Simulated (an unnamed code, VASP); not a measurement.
One calculation of CsEu3, two programs

The input INCAR:

```
SYSTEM = CsEu3
  ALGO = Normal
  EDIFF = 1E-6
  ENCUT = 520
  GGA = CA
  ISIF = 2
  ISMEAR = -1
  ISPIN = 2
  LASPH = .TRUE.
  LCHARG = .FALSE.
  LMAXMIX = 6
  LORBIT = 11
  LREAL = .FALSE.
  LWAVE = .FALSE.
  MAGMOM = 0 9.1 9.1 9.1
  NBANDS = 42
  NELM = 150
  PREC = Accurate
  SIGMA = 0.01
```

KPOINTS

```
k-points
0
G
  2 2 2
  0 0 0
```

Contents of POSCAR:

```
CsEu3
1.0
    0.0000000000      4.7685300000      4.7685300000
    4.7685300000      0.0000000000      4.7685300000
    4.7685300000      4.7685300000      0.0000000000
Cs Eu
1 3
Direct
    0.0000000000      0.0000000000      0.0000000000
    0.2500000000      0.2500000000      0.2500000000
    0.7500000000      0.7500000000      0.7500000000
    0.5000000000      0.5000000000      0.5000000000
```

Input for the unnamed code:

```yaml
crystal:
  lattice:
    - [0.0, 4.76853, 4.76853]
    - [4.76853, 0.0, 4.76853]
    - [4.76853, 4.76853, 0.0]
  atoms:
    - { symbol: Cs, position: [0.0, 0.0, 0.0] }
    - { symbol: Eu, position: [0.25, 0.25, 0.25] }
    - { symbol: Eu, position: [0.75, 0.75, 0.75] }
    - { symbol: Eu, position: [0.5, 0.5, 0.5] }
basis:
  ecutwfc: 470.0
  xc_grid: 1
kpoints:
  mp_grid:
    grid: [2, 2, 2]
hamiltonian:
  xc: lda
  pseudopotentials:
    kind: paw
magnetization:
  spin_polarized: true
  per_species:
    Eu: 9.1
scf:
  max_iter: 60
  lower_state_search: "off"
  occupations:
    method: fermi_dirac
    width: 0.01
  initial_density:
    normalization: atom
```

Alike in both runs: task single point; functional LDA; k mesh 2 × 2 × 2; occupations fermi-dirac, width 0.01 eV; collinear spin.

|  | VASP | unnamed code |
| --- | --- | --- |
| version | VASP 6.6.1 | unnamed code |
| potentials or method | VASP PAW PBE potentials, release 64 (Cs_sv, Eu), cutoff 520 eV | plane waves, PAW |
| valence electrons in the cell | 60 | 60 |

|  | VASP | unnamed code | unnamed code less VASP |
| --- | --- | --- | --- |
| gap on the k mesh at the Fermi level (eV) | none | none | - |
| net moment per atom (μB) | 5.56 | 5.56 | +0.001 |
| size of the moment on the site where the two differ most (μB) | 6.75 | 7.16 | +0.406 |

VASP's potentials were made for PBE, not for LDA. LDA's correlation is that of Perdew and Zunger in VASP and of Perdew and Wang (1992) in the unnamed code. Site moments also hang on the region over which each program counts them. A gap of «none» marks a metal or a gap that the smearing closes.

The k mesh is coarse, so the values compare programs but aren't converged. Neither program's run includes spin-orbit coupling. Noted on VASP's run: too few bands were computed for a metal, which may touch its energy and stress.

A closer look at the VASP input:

There is a warning in the output of the VASP run above:

```
Your highest band is occupied at some k-points! Unless you are
performing a calculation for an insulator or semiconductor, without
unoccupied bands, you have included TOO FEW BANDS!! Please increase
the parameter NBANDS in file INCAR to ensure that the highest band
is unoccupied at all k-points. It is always recommended to include
a few unoccupied bands to accelerate the convergence of
molecular-dynamics runs (even for insulators or semiconductors),
since the presence of unoccupied bands improves wavefunction
prediction and helps to suppress 'band-crossings'.
```

With 42 bands the highest one wasn't always empty. A run without an empty band can't tell whether further states should be occupied, and if they should, its results are off.

The run was repeated with this line in the INCAR, all else as before:

```
NBANDS = 59
```

The warning no longer appears.

|  | first run | second run |
| --- | --- | --- |
| size of the cell's net moment (μB) | 22.25 | 22.25 |

Here the values hardly move, which could only be known by checking.

Both runs used VASP 6.6.1, the later one in a build with local bug fixes.

The unnamed-code run was driven by a Python script, started with `python run_kconv.py`.
